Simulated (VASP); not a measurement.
**Sb3I2 in VASP: the effect of target pressure**

Sb3I2:

```
Sb I
1.0
     5.87349    0.00000    0.00000
     0.00000    5.87349    0.00000
     0.00000    0.00000    5.87349
Sb I
3 2
Cartesian
  2.9367 0.0000 0.0000
  0.0000 2.9367 0.0000
  0.0000 0.0000 2.9367
  0.0000 0.0000 0.0000
  2.9367 2.9367 2.9367
```

The cell was built by a generator and needn't be a form met in nature.

Alike in all runs:

- Program: VASP 6.6.1
- Task: relaxation of cell and atoms
- Functional: PBE
- Potentials or basis: VASP PAW PBE potentials, release 64 (Sb, I)
- Cutoff: 600 eV
- k mesh: 4 × 4 × 4
- Occupations: fermi-dirac, width 0.05 eV
- Spin: no spin polarisation

Each run relaxes the cell or the atoms first.

```csv
target pressure,target pressure,relaxed volume (Å³/atom)
0 GPa,-,41.17
2 GPa,2 GPa,?
5 GPa,5 GPa,35.59
10 GPa,10 GPa,32.61
20 GPa,20 GPa,29.06
30 GPa,30 GPa,26.85
```

Task: What does the run with target pressure 2 GPa give?

Result: Relaxed volume 38.41 Å³/atom.

Worked out: In Murnaghan's law V^(-B') rises as a straight line in P. The other rows fit best with B' = 4.2, V0 = 41.19 Å³/atom and B0 = 25 GPa, which gives 38.45 Å³/atom at 2 GPa, against the run's 38.41.

Caveats: the cell is relaxed towards a set pressure, so the enthalpy falls and the energy may rise (some runs); an odd number of electrons without spin polarisation forces a metal (some runs); a magnetic or distorted state may lie lower (some runs); the volume moved by over 15 % at a fixed basis, so the end points are rough (some runs).

Cost: 6 timed runs behind this (PBE cell relaxation; inputs of 5 atoms) took 56 s to 4.6 min of wall time each (median 94 s), on one MPI rank of Intel Xeon Platinum 8488C (Sapphire Rapids). Launch command: `mpirun -np 1 vasp_std > vasp.out`. The hosts were shared, so the times are rough.

Refining the calculation:

There is a warning in the output of some of the VASP runs behind these results:

```
Your highest band is occupied at some k-points! Unless you are
performing a calculation for an insulator or semiconductor, without
unoccupied bands, you have included TOO FEW BANDS!! Please increase
the parameter NBANDS in file INCAR to ensure that the highest band
is unoccupied at all k-points. It is always recommended to include
a few unoccupied bands to accelerate the convergence of
molecular-dynamics runs (even for insulators or semiconductors),
since the presence of unoccupied bands improves wavefunction
prediction and helps to suppress 'band-crossings'.
```

With so few bands the highest one wasn't always empty. A run without an empty band can't tell whether further states should be occupied, and if they should, its results are off.

Each run in the table below was done again with the change shown and all else as before. The warning no longer appears. No other runs are compared here.

| run | change | quantity | first run | second run |
| --- | --- | --- | --- | --- |
| Sb3I2, PBE, 4×4×4 mesh, PSTRESS 0 | NBANDS default → 26 | relaxed volume per atom (Å³) | 41.17 | 41.18 |
| Sb3I2, PBE, 4×4×4 mesh, PSTRESS 20 | NBANDS default → 26 | relaxed volume per atom (Å³) | 38.41 | 38.42 |
| Sb3I2, PBE, 4×4×4 mesh, PSTRESS 100 | NBANDS default → 26 | relaxed volume per atom (Å³) | 32.61 | 32.61 |
| Sb3I2, PBE, 4×4×4 mesh, PSTRESS 50 | NBANDS default → 26 | relaxed volume per atom (Å³) | 35.59 | 35.59 |

The values in the table hardly move, which could only be known by checking.

All runs used VASP 6.6.1, the later ones in a build with local bug fixes. The second runs took 73 s to 205 s each on one core of an Intel Xeon, on a shared host.
